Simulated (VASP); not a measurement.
# CaMn2Bi2: how cutoff and mesh change the moments, part 2 of 2

How far do the magnetic moments of CaMn2Bi2 depend on cutoff and mesh? The starting structure is a computed structure from the Materials Project. The reference starts from ferromagnetic moments.

VASP 6.6.1.

Results so far: reference 4.12 μB on Mn; a 4×4×2 mesh 4.07 μB on Mn.

## (4) Run with a 10×10×6 mesh (continued)

Level of this step: PBEsol, spin-polarised from a ferromagnetic start; plane waves and PAW (Bi_d, Mn_pv, Ca_sv) (VASP).

From OUTCAR (step 4):

```text
  Total       -2.3784338     -2.3784338     -2.2739950      0.0000000      0.0000000      0.0000000
  in kB      -26.5996816    -26.5996816    -25.4316707      0.0000000      0.0000000      0.0000000
  external PRESSURE =     -26.2103447 kB  Pullay stress =       0.0000000 kB

 POSITION                                       TOTAL-FORCE (eV/Angst)
 -----------------------------------------------------------------------------------
     -0.00000      2.67104      5.80580         0.000000      0.000000     -0.142839
      2.31319      1.33552      1.92299         0.000000     -0.000000      0.142839
     -0.00000      2.67104      2.93126        -0.000000      0.000000      0.028300
      2.31319      1.33552      4.79753        -0.000000      0.000000     -0.028300
      0.00000      0.00000      0.00000        -0.000000      0.000000      0.000000
 -----------------------------------------------------------------------------------
    total drift:                               -0.000000      0.000000      0.000000

  FREE ENERGIE OF THE ION-ELECTRON SYSTEM (eV)
  ---------------------------------------------------
  free  energy   TOTEN  =       -29.4545294440 eV

  energy  without entropy=      -29.4557856562  energy(sigma->0) =      -29.45494818

 magnetization (x)
# of ion       s       p       d       tot
------------------------------------------
    1        0.008  -0.037   0.015  -0.014
    2        0.008  -0.037   0.015  -0.014
    3        0.049   0.045   4.029   4.123
    4        0.049   0.045   4.029   4.123
    5        0.006   0.001   0.042   0.049
--------------------------------------------------
tot          0.119   0.017   8.130   8.265

[... 1 part as in an earlier step ...]

[... 2 further parts left out ...]
[key lines of the parts left out:]
E-fermi :   5.0507
```

A 10×10×6 mesh: the moments inside the Mn spheres have a mean size of 4.12 μB, and the cell carries 9.21 μB, with no gap.

## (5) Run with a cutoff of 550 eV

Against step 2 the input has ENCUT = 550.

INCAR reads:

```
SYSTEM = CaMn2Bi2
PREC = Accurate
ENCUT = 550
EDIFF = 1E-06
NELM = 150
ISMEAR = 1
SIGMA = 0.1
LREAL = .FALSE.
ALGO = Normal
GGA = PS
NBANDS = 43
ISPIN = 2
MAGMOM = 0 0 4 4 0
LMAXMIX = 4
LORBIT = 11
LWAVE = .FALSE.
LCHARG = .FALSE.
KPAR = 4
```

POSCAR reads:

```
CaMn2Bi2
1.0
    4.6263818529      0.0000000000      0.0000000000
   -2.3131909265      4.0065642123      0.0000000000
    0.0000000000      0.0000000000      7.7287920000
Bi Mn Ca
2 2 1
Direct
    0.3333333333      0.6666666667      0.7511910000
    0.6666666667      0.3333333333      0.2488090000
    0.3333333333      0.6666666667      0.3792650000
    0.6666666667      0.3333333333      0.6207350000
    0.0000000000      0.0000000000      0.0000000000
```

KPOINTS reads:

```
Automatic mesh
0
Gamma
8 8 4
0 0 0
```

PAW data sets: Bi_d, Mn_pv and Ca_sv (PBE family, release 64).

Run with:

```bash
mpirun -np 4 vasp_std
```

Output:

```text
[... set-up lines as in an earlier step ...]
 entering main loop
       N       E                     dE             d eps       ncg     rms          rms(c)
DAV:   1     0.808953641550E+03    0.80895E+03   -0.36639E+04  6036   0.185E+03
DAV:   2     0.455748965361E+02   -0.76338E+03   -0.74389E+03  6020   0.539E+02
DAV:   3    -0.272608678348E+02   -0.72836E+02   -0.70284E+02  6709   0.179E+02
DAV:   4    -0.316383329699E+02   -0.43775E+01   -0.42854E+01  9101   0.405E+01
[...]
DAV:  15    -0.294537624120E+02   -0.13357E-04   -0.24915E-05  8739   0.314E-02    0.146E-02
DAV:  16    -0.294537641217E+02   -0.17098E-05   -0.52758E-06  6358   0.160E-02    0.477E-03
DAV:  17    -0.294537638694E+02    0.25230E-06   -0.83846E-07  3941   0.600E-03
   1 F= -.29453764E+02 E0= -.29454262E+02  d E =0.149566E-02  mag=     9.1982
```

Run time: 3.8 min. Hardware: 4 MPI ranks of Intel Xeon Platinum 8488C (Sapphire Rapids), shared host; peak memory 2.2 GiB; 13 min of CPU time.

From OUTCAR (step 5):

```text
  Total       -2.1191511     -2.1191511     -2.1595615      0.0000000     -0.0000000      0.0000000
  in kB      -23.6999428    -23.6999428    -24.1518811      0.0000000     -0.0000000      0.0000000
  external PRESSURE =     -23.8505889 kB  Pullay stress =       0.0000000 kB

 POSITION                                       TOTAL-FORCE (eV/Angst)
 -----------------------------------------------------------------------------------
     -0.00000      2.67104      5.80580         0.000000     -0.000000     -0.152709
      2.31319      1.33552      1.92299        -0.000000      0.000000      0.152709
     -0.00000      2.67104      2.93126         0.000000      0.000000      0.024585
      2.31319      1.33552      4.79753        -0.000000      0.000000     -0.024585
      0.00000      0.00000      0.00000         0.000000      0.000000      0.000000
 -----------------------------------------------------------------------------------
    total drift:                                0.000000     -0.000000     -0.000000

  FREE ENERGIE OF THE ION-ELECTRON SYSTEM (eV)
  ---------------------------------------------------
  free  energy   TOTEN  =       -29.4537638694 eV

  energy  without entropy=      -29.4552595290  energy(sigma->0) =      -29.45426242

 magnetization (x)
# of ion       s       p       d       tot
------------------------------------------
    1        0.008  -0.038   0.015  -0.015
    2        0.008  -0.038   0.015  -0.015
    3        0.048   0.045   4.027   4.120
    4        0.048   0.045   4.027   4.120
    5        0.005   0.001   0.042   0.049
--------------------------------------------------
tot          0.117   0.015   8.126   8.258

[... 1 part as in an earlier step ...]

[... 2 further parts left out ...]
[key lines of the parts left out:]
E-fermi :   5.0522
```

A cutoff of 550 eV: the moments inside the Mn spheres have a mean size of 4.12 μB, and the cell carries 9.20 μB, with no gap.

## (6) The runs compared

```csv
run,mean size of the moment on Mn (μB),cell (μB),gap on the mesh (eV),core minutes
reference,4.12,9.2,none,8.47
a 4×4×2 mesh,4.07,8.98,none,3.41
a 10×10×6 mesh,4.12,9.21,none,18.9
a cutoff of 550 eV,4.12,9.2,none,15.0
```

Core minutes are wall time times ranks of the run shown, on a shared host.

## (7) Outcome

```
mean size of the moment on Mn, reference          : 4.12 μB
mean size of the moment on Mn, a 4×4×2 mesh       : 4.07 μB
mean size of the moment on Mn, a 10×10×6 mesh     : 4.12 μB
mean size of the moment on Mn, a cutoff of 550 eV : 4.12 μB
```

The Mn moment is 4.12 μB in the reference and moves most with a 4×4×2 mesh, by -0.049 μB. On finer settings it changes by +0.003 μB with a 10×10×6 mesh and +0.000 μB with a cutoff of 550 eV. The functional and the magnetic order aren't tested here. Another run with the same input but another start ends lower by 99 meV an atom, with moments of up to 4.0 μB that cancel in the cell; so the state that PBEsol gives here isn't the lowest. Further runs on this material are not shown.

[Lines on the potential files, build, host, timing and source positions are cut from VASP's logs without a mark.]

[Logs are printed without paths, hosts, clocks, repeated set-up lines and the standing remarks that a program may print on its own settings, such as how far it seeks lower states.]

[Hosts, paths, dates, database ids (printed as entryN), source tags and the programs' standing remarks are cut or masked in the printed files.]
